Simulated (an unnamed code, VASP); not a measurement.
# W: VASP beside the unnamed code, part 2 of 2

Aim: how closely do two programs agree when they are given the same cell, functional and k mesh? The cell is taken from a series of runs on this material, whose earlier steps may have relaxed, scaled, displaced or heated it; both programs get it as it stands.

VASP 6.6.1 and the unnamed code.

So far: Starting point; the unnamed code: zone-centre phonons, PBEsol; VASP: zone-centre phonons, PBEsol.

### 3. VASP: zone-centre phonons, PBEsol (continued)

Level of this step: PBEsol; plane waves and PAW (W) (VASP).

Numbers of over 12 decimals in the logs are rounded to 6 here.

Parts of OUTCAR (step 3):

```text
ion  position               nearest neighbor table
   1  0.000  0.000  0.180-   2 2.64   2 2.64   2 2.64   2 2.64   3 3.11
   2  0.500  0.500  0.221-   1 2.64   1 2.64   1 2.64   1 2.64   3 2.72   3 2.72   3 2.72   3 2.72
                             4 3.24
   3  0.000  0.000  0.265-   2 2.72   2 2.72   2 2.72   2 2.72   4 2.72   4 2.72   4 2.72   4 2.72
                             1 3.11   5 3.11
   4  0.500  0.500  0.310-   5 2.64   5 2.64   5 2.64   5 2.64   3 2.72   3 2.72   3 2.72   3 2.72
                             2 3.24
   5  0.000  0.000  0.350-   4 2.64   4 2.64   4 2.64   4 2.64   3 3.11

  LATTYP: Found a simple tetragonal cell.
 ALAT       =     3.0799851754
 C/A-ratio  =    11.8377161329

 Subroutine GETGRP returns: Found 16 space group operations
 (whereof  8 operations were pure point group operations)

The static configuration has the point symmetry C_4v.
 The point group associated with its full space group is D_4h.

 Found     28 irreducible k-points:

   k-points           NKPTS =     28   k-points in BZ     NKDIM =     28   number of bands    NBANDS=     21

   dimension x,y,z NGX =    28 NGY =   28 NGZ =  294
   dimension x,y,z NGXF=    56 NGYF=   56 NGZF=  588

   ENCUT  =  600.0 eV  44.10 Ry    6.64 a.u.   6.15  6.15 72.82*2*pi/ulx,y,z

   NELECT =      30.0000    total number of electrons

 k-points in reciprocal lattice and weights: Automatic mesh
   0.00000000  0.00000000  0.00000000       0.007
   0.08333333  0.00000000  0.00000000       0.028
   0.16666667  0.00000000  0.00000000       0.028
   0.25000000  0.00000000  0.00000000       0.028
   0.33333333  0.00000000  0.00000000       0.028
   0.41666667  0.00000000  0.00000000       0.028
   0.50000000  0.00000000  0.00000000       0.014
   0.08333333  0.08333333  0.00000000       0.028
   0.16666667  0.08333333  0.00000000       0.056
[...]
0.50000000  0.41666667  0.00000000       0.028
   0.50000000  0.50000000  0.00000000       0.007

 dipolmoment           0.000000      0.000000     -0.000001 electrons x Angstroem

 average (electrostatic) potential at core
       1 -46.7118       2 -46.5505       3 -46.9228       4 -46.5505       5 -46.7118

  Total       -1.5242685     -1.5242685     -1.3850325      0.0000000      0.0000000      0.0000000
  in kB       -7.0608705     -7.0608705     -6.4158877      0.0000000      0.0000000      0.0000000
  external PRESSURE =      -6.8458762 kB  Pullay stress =       0.0000000 kB

  energy-cutoff  :      600.00
  volume of cell :      345.87
[...]
0.00000      0.00000      6.55986         0.000000      0.000000      0.273220
      1.53999      1.53999      8.04358         0.000000      0.000000     -0.100037
      0.00000      0.00000      9.66500         0.000000      0.000000      0.000000
      1.53999      1.53999     11.28642         0.000000     -0.000000      0.100037
      0.00000      0.00000     12.77014         0.000000     -0.000000     -0.273220
 -----------------------------------------------------------------------------------
    total drift:                                0.000000      0.000000     -0.000024

 Eigenvectors and eigenvalues of the dynamical matrix
 ----------------------------------------------------

   1 f  =    5.884398 THz    36.972762 2PiTHz  196.282382 cm-1    24.335903 meV
             X         Y         Z           dx          dy          dz
      0.000000  0.000000  6.559860    -0.000000   -0.000000    0.372653
      1.539993  1.539993  8.043579     0.000000    0.000000   -0.600941
      0.000000  0.000000  9.665000    -0.000000    0.000000   -0.000000
      1.539993  1.539993 11.286421    -0.000000   -0.000000    0.600941
      0.000000  0.000000 12.770140     0.000000    0.000000   -0.372653

   2 f  =    5.335562 THz    33.524322 2PiTHz  177.975177 cm-1    22.066100 meV
             X         Y         Z           dx          dy          dz
      0.000000  0.000000  6.559860    -0.000000   -0.000000    0.057875
      1.539993  1.539993  8.043579     0.000000   -0.000000    0.355776
      0.000000  0.000000  9.665000     0.000000    0.000000   -0.860318
      1.539993  1.539993 11.286421    -0.000000   -0.000000    0.355776
      0.000000  0.000000 12.770140     0.000000    0.000000    0.057875

   3 f  =    4.978508 THz    31.280888 2PiTHz  166.065152 cm-1    20.589445 meV
             X         Y         Z           dx          dy          dz
      0.000000  0.000000  6.559860    -0.000145   -0.012704    0.000000
      1.539993  1.539993  8.043579     0.004767    0.416619    0.000000
      0.000000  0.000000  9.665000    -0.009242   -0.807715   -0.000000
      1.539993  1.539993 11.286421     0.004767    0.416619    0.000000
      0.000000  0.000000 12.770140    -0.000145   -0.012704    0.000000

   4 f  =    4.978508 THz    31.280888 2PiTHz  166.065152 cm-1    20.589445 meV
             X         Y         Z           dx          dy          dz
      0.000000  0.000000  6.559860    -0.012704    0.000145   -0.000000
      1.539993  1.539993  8.043579     0.416619   -0.004767    0.000000
      0.000000  0.000000  9.665000    -0.807715    0.009242   -0.000000
      1.539993  1.539993 11.286421     0.416619   -0.004767    0.000000
      0.000000  0.000000 12.770140    -0.012704    0.000145   -0.000000

   5 f  =    4.751884 THz    29.856966 2PiTHz  158.505780 cm-1    19.652203 meV
             X         Y         Z           dx          dy          dz
      0.000000  0.000000  6.559860     0.000000   -0.000000   -0.506628
      1.539993  1.539993  8.043579    -0.000000    0.000000    0.445296
      0.000000  0.000000  9.665000    -0.000000   -0.000000    0.300132
      1.539993  1.539993 11.286421     0.000000    0.000000    0.445296
      0.000000  0.000000 12.770140    -0.000000   -0.000000   -0.506628

   6 f  =    4.256554 THz    26.744717 2PiTHz  141.983355 cm-1    17.603685 meV
             X         Y         Z           dx          dy          dz
      0.000000  0.000000  6.559860     0.319325   -0.072805    0.000000
      1.539993  1.539993  8.043579    -0.611003    0.139306   -0.000000
      0.000000  0.000000  9.665000     0.000000   -0.000000    0.000000
      1.539993  1.539993 11.286421     0.611003   -0.139306   -0.000000
      0.000000  0.000000 12.770140    -0.319325    0.072805    0.000000

   7 f  =    4.256554 THz    26.744717 2PiTHz  141.983355 cm-1    17.603685 meV
             X         Y         Z           dx          dy          dz
      0.000000  0.000000  6.559860     0.072805    0.319325    0.000000
      1.539993  1.539993  8.043579    -0.139306   -0.611003    0.000000
      0.000000  0.000000  9.665000     0.000000    0.000000   -0.000000
      1.539993  1.539993 11.286421     0.139306    0.611003    0.000000
      0.000000  0.000000 12.770140    -0.072805   -0.319325   -0.000000

   8 f  =    3.103975 THz    19.502848 2PiTHz  103.537451 cm-1    12.837002 meV
             X         Y         Z           dx          dy          dz
      0.000000  0.000000  6.559860     0.000000   -0.000000    0.600941
      1.539993  1.539993  8.043579    -0.000000    0.000000    0.372653
      0.000000  0.000000  9.665000    -0.000000    0.000000   -0.000000
      1.539993  1.539993 11.286421     0.000000   -0.000000   -0.372653
      0.000000  0.000000 12.770140     0.000000   -0.000000   -0.600941

   9 f  =    2.264399 THz    14.227639 2PiTHz   75.532222 cm-1     9.364798 meV
             X         Y         Z           dx          dy          dz
      0.000000  0.000000  6.559860     0.546876    0.027662   -0.000000
      1.539993  1.539993  8.043579    -0.355109   -0.017962   -0.000000
      0.000000  0.000000  9.665000    -0.383533   -0.019400    0.000000
      1.539993  1.539993 11.286421    -0.355109   -0.017962   -0.000000
      0.000000  0.000000 12.770140     0.546876    0.027662    0.000000

  10 f  =    2.264399 THz    14.227639 2PiTHz   75.532222 cm-1     9.364798 meV
             X         Y         Z           dx          dy          dz
      0.000000  0.000000  6.559860    -0.027662    0.546876    0.000000
      1.539993  1.539993  8.043579     0.017962   -0.355109   -0.000000
      0.000000  0.000000  9.665000     0.019400   -0.383533    0.000000
      1.539993  1.539993 11.286421     0.017962   -0.355109   -0.000000
      0.000000  0.000000 12.770140    -0.027662    0.546876   -0.000000

  11 f  =    1.733329 THz    10.890829 2PiTHz   57.817641 cm-1     7.168471 meV
             X         Y         Z           dx          dy          dz
      0.000000  0.000000  6.559860    -0.625930    0.030709   -0.000000
      1.539993  1.539993  8.043579    -0.327126    0.016049    0.000000
      0.000000  0.000000  9.665000     0.000000    0.000000    0.000000
      1.539993  1.539993 11.286421     0.327126   -0.016049   -0.000000
      0.000000  0.000000 12.770140     0.625930   -0.030709    0.000000

  12 f  =    1.733329 THz    10.890829 2PiTHz   57.817641 cm-1     7.168471 meV
             X         Y         Z           dx          dy          dz
      0.000000  0.000000  6.559860    -0.030709   -0.625930   -0.000000
      1.539993  1.539993  8.043579    -0.016049   -0.327126   -0.000000
      0.000000  0.000000  9.665000    -0.000000   -0.000000   -0.000000
      1.539993  1.539993 11.286421     0.016049    0.327126   -0.000000
      0.000000  0.000000 12.770140     0.030709    0.625930   -0.000000

  13 f/i=    0.000258 THz     0.001619 2PiTHz    0.008595 cm-1     0.001066 meV
             X         Y         Z           dx          dy          dz
      0.000000  0.000000  6.559860    -0.087165    0.438637   -0.000000
      1.539993  1.539993  8.043579    -0.087161    0.438616   -0.000000
      0.000000  0.000000  9.665000    -0.087173    0.438678   -0.000000
      1.539993  1.539993 11.286421    -0.087161    0.438616   -0.000000
      0.000000  0.000000 12.770140    -0.087165    0.438637   -0.000000

  14 f/i=    0.000258 THz     0.001619 2PiTHz    0.008595 cm-1     0.001066 meV
             X         Y         Z           dx          dy          dz
      0.000000  0.000000  6.559860     0.438637    0.087165   -0.000000
      1.539993  1.539993  8.043579     0.438616    0.087161   -0.000000
      0.000000  0.000000  9.665000     0.438678    0.087173   -0.000000
      1.539993  1.539993 11.286421     0.438616    0.087161   -0.000000
      0.000000  0.000000 12.770140     0.438637    0.087165   -0.000000

  15 f/i=    0.386541 THz     2.428709 2PiTHz   12.893623 cm-1     1.598605 meV
             X         Y         Z           dx          dy          dz
      0.000000  0.000000  6.559860    -0.000000   -0.000000   -0.489876
      1.539993  1.539993  8.043579    -0.000000   -0.000000   -0.418491
      0.000000  0.000000  9.665000    -0.000000   -0.000000   -0.412035
      1.539993  1.539993 11.286421    -0.000000   -0.000000   -0.418491
      0.000000  0.000000 12.770140    -0.000000   -0.000000   -0.489876

 ELASTIC MODULI CONTR FROM IONIC RELAXATION (kBar)
 Direction    XX          YY          ZZ          XY          YZ          ZX
 --------------------------------------------------------------------------------
 XX        -279.2757   -279.2757   -430.0512      0.0000      0.0000      0.0000
 YY        -279.2757   -279.2757   -430.0512      0.0000      0.0000      0.0000
 ZZ        -430.0512   -430.0512   -801.6768      0.0000      0.0000      0.0000
 XY           0.0000      0.0000      0.0000      0.0000      0.0000      0.0000
 YZ           0.0000      0.0000      0.0000      0.0000   -254.4503      0.0000
 ZX           0.0000      0.0000      0.0000      0.0000      0.0000   -217.7150
 --------------------------------------------------------------------------------

 vacuum level on the upper side and lower side of the slab         2.781         2.781
```

Energies printed during the response cycles are not total energies of the cell. The PAW data sets were made with PBE, which is usual practice but a small mismatch for other functionals. The data set W keeps the semicore shell frozen, which is cheaper and a little less accurate.

### 4. Comparison

Known differences besides the potentials themselves: the unnamed code cuts the interaction across the vacuum, VASP repeats the sheet with a dipole correction (LDIPOL); the data sets hold 70 valence electrons in the unnamed code (on its PAW soft_1 files) and 30 in VASP; the cutoff is 420 eV in the unnamed code and 600 eV in VASP; the unnamed code makes its cores anew for this functional, VASP keeps those of its PBE data sets. Total energies have different zeros and are not compared.

Both answers:

```tsv
quantity	unnamed code	VASP	difference
optical mode 1 to 2 (cm⁻¹)	60.2	57.8	+4.17 %
optical mode 3 to 4 (cm⁻¹)	86.6	75.5	+14.63 %
optical mode 5 (cm⁻¹)	103.6	103.5	+0.09 %
optical mode 6 to 7 (cm⁻¹)	150.3	142.0	+5.86 %
optical mode 8 (cm⁻¹)	157.9	158.5	-0.36 %
optical mode 9 to 10 (cm⁻¹)	172.1	166.1	+3.62 %
optical mode 11 (cm⁻¹)	180.1	178.0	+1.18 %
optical mode 12 (cm⁻¹)	200.8	196.3	+2.29 %
```

Modes are paired by rising frequency, not by their patterns, so a pair may set unlike modes beside each other; they are those without the splitting of longitudinal modes. Where the cell holds vacuum, a pressure given here is an average over it and none of the material.

### 5. What came out

| Property | Result |
| --- | --- |
| r.m.s. difference of the optical zone-centre modes, each program's sorted by frequency (zone-centre phonons, PBEsol) | 6.4 cm⁻¹ |
| difference in optical mode 3 to 4 (zone-centre phonons, PBEsol) | +14.6 % |

In words: The r.m.s. difference of the optical zone-centre modes, each program's sorted by frequency is 6.4 cm⁻¹ (zone-centre phonons, PBEsol). The data sets hold unlike numbers of valence electrons (70 in the unnamed code and 30 in VASP), so part of the differences may come from the potentials. Among the rows given in per cent, the largest difference of the zone-centre phonons, PBEsol pair is in optical mode 3 to 4, +14.6 %. What causes the difference of the zone-centre phonons, PBEsol pair stays open here. Such differences can come from data sets, numerical settings and the points named under the comparisons, not from the functional's error against experiment.

Measured cost of the runs behind these results (DFPT phonons, PBEsol, W, 5 atoms, k-mesh 12×12×1), on shared hosts:

| program | cutoff | hardware | wall time |
| --- | --- | --- | --- |
| VASP | 600 eV | 2 MPI ranks of Intel Xeon Platinum 8375C at 2.90GHz (Ice Lake) | not given |
| unnamed code | 420 eV | 8 threads of Arm Neoverse V1 | 3 min |

### Correction: the dipole correction in a response run

The input of VASP's phonon run of W at PBEsol combines linear response (IBRION = 8) with the dipole correction (LDIPOL). VASP doesn't warn of that, but in this version the combination can spoil the modes that move atoms along the normal. The modes show it: a free slab can be moved in any direction at no cost, so three of them must be zero, yet only two lie within 10 cm⁻¹ of zero.

The rerun leaves the dipole correction out. Changes to INCAR:

```diff
-LDIPOL = .TRUE.
-IDIPOL = 3
-DIPOL = 0.5 0.5 0.265
-LVHAR = .TRUE.
```

VASP rounds the bands to 24 for these ranks. The runs side by side:

| run | LDIPOL |
| --- | --- |
| first run | on |
| rerun | off |
| finite displacements | on |

The modes in cm⁻¹, with imaginary ones negative and each column sorted, so that a row need not be the same vibration throughout:

| no. | first run | rerun | finite displacements | unnamed code, unchanged |
| --- | --- | --- | --- | --- |
| 1 | -12.9 | 0.0 | -0.1 | 0.0 |
| 2 | 0.0 | 0.0 | -0.1 | 0.0 |
| 3 | 0.0 | 0.0 | 0.0 | 0.0 |
| 4 | 57.8 | 57.8 | 57.8 | 60.2 |
| 5 | 57.8 | 57.8 | 57.8 | 60.2 |
| 6 | 75.5 | 75.5 | 74.8 | 86.6 |
| 7 | 75.5 | 75.5 | 74.8 | 86.6 |
| 8 | 103.5 | 103.3 | 103.3 | 103.6 |
| 9 | 142.0 | 142.0 | 141.0 | 150.3 |
| 10 | 142.0 | 142.0 | 141.0 | 150.3 |
| 11 | 158.5 | 158.0 | 153.7 | 157.9 |
| 12 | 166.1 | 166.1 | 165.5 | 172.1 |
| 13 | 166.1 | 166.1 | 165.5 | 172.1 |
| 14 | 178.0 | 177.9 | 175.2 | 180.1 |
| 15 | 196.3 | 196.3 | 196.3 | 200.8 |

Finite displacements (IBRION = 6) are an independent check, and do work with the dipole correction. Row by row, the rerun and that check differ by at most 4.3 cm⁻¹. The first run was on 2 MPI ranks of Intel Xeon Platinum 8375C at 2.90GHz (Ice Lake), shared host. The new runs used another build of VASP 6.6.1, on 16 MPI ranks of AMD EPYC (Zen 4) in a virtual machine, shared host.

Row by row, the first run and the rerun differ most at no. 1 (-12.9 against 0.0 cm⁻¹). Row by row, the rerun and the unnamed code differ most at no. 6 (75.5 against 86.6 cm⁻¹), no. 7 (75.5 against 86.6 cm⁻¹) and no. 10 (142.0 against 150.3 cm⁻¹). These values supersede the first ones. Other numbers and conclusions above still rest on the first settings, and may be off too.

[Lines on the potential files, build, host, timing and source positions are cut from VASP's logs without a mark.]

[Logs are printed without paths, hosts, clocks, repeated set-up lines and the standing remarks that a program may print on its own settings, such as how far it seeks lower states.]

[Hosts, paths, dates, database ids (printed as entryN), source tags and the programs' standing remarks are cut or masked in the printed files.]

[VASP runs that did not converge can be left out without a line of their own.]
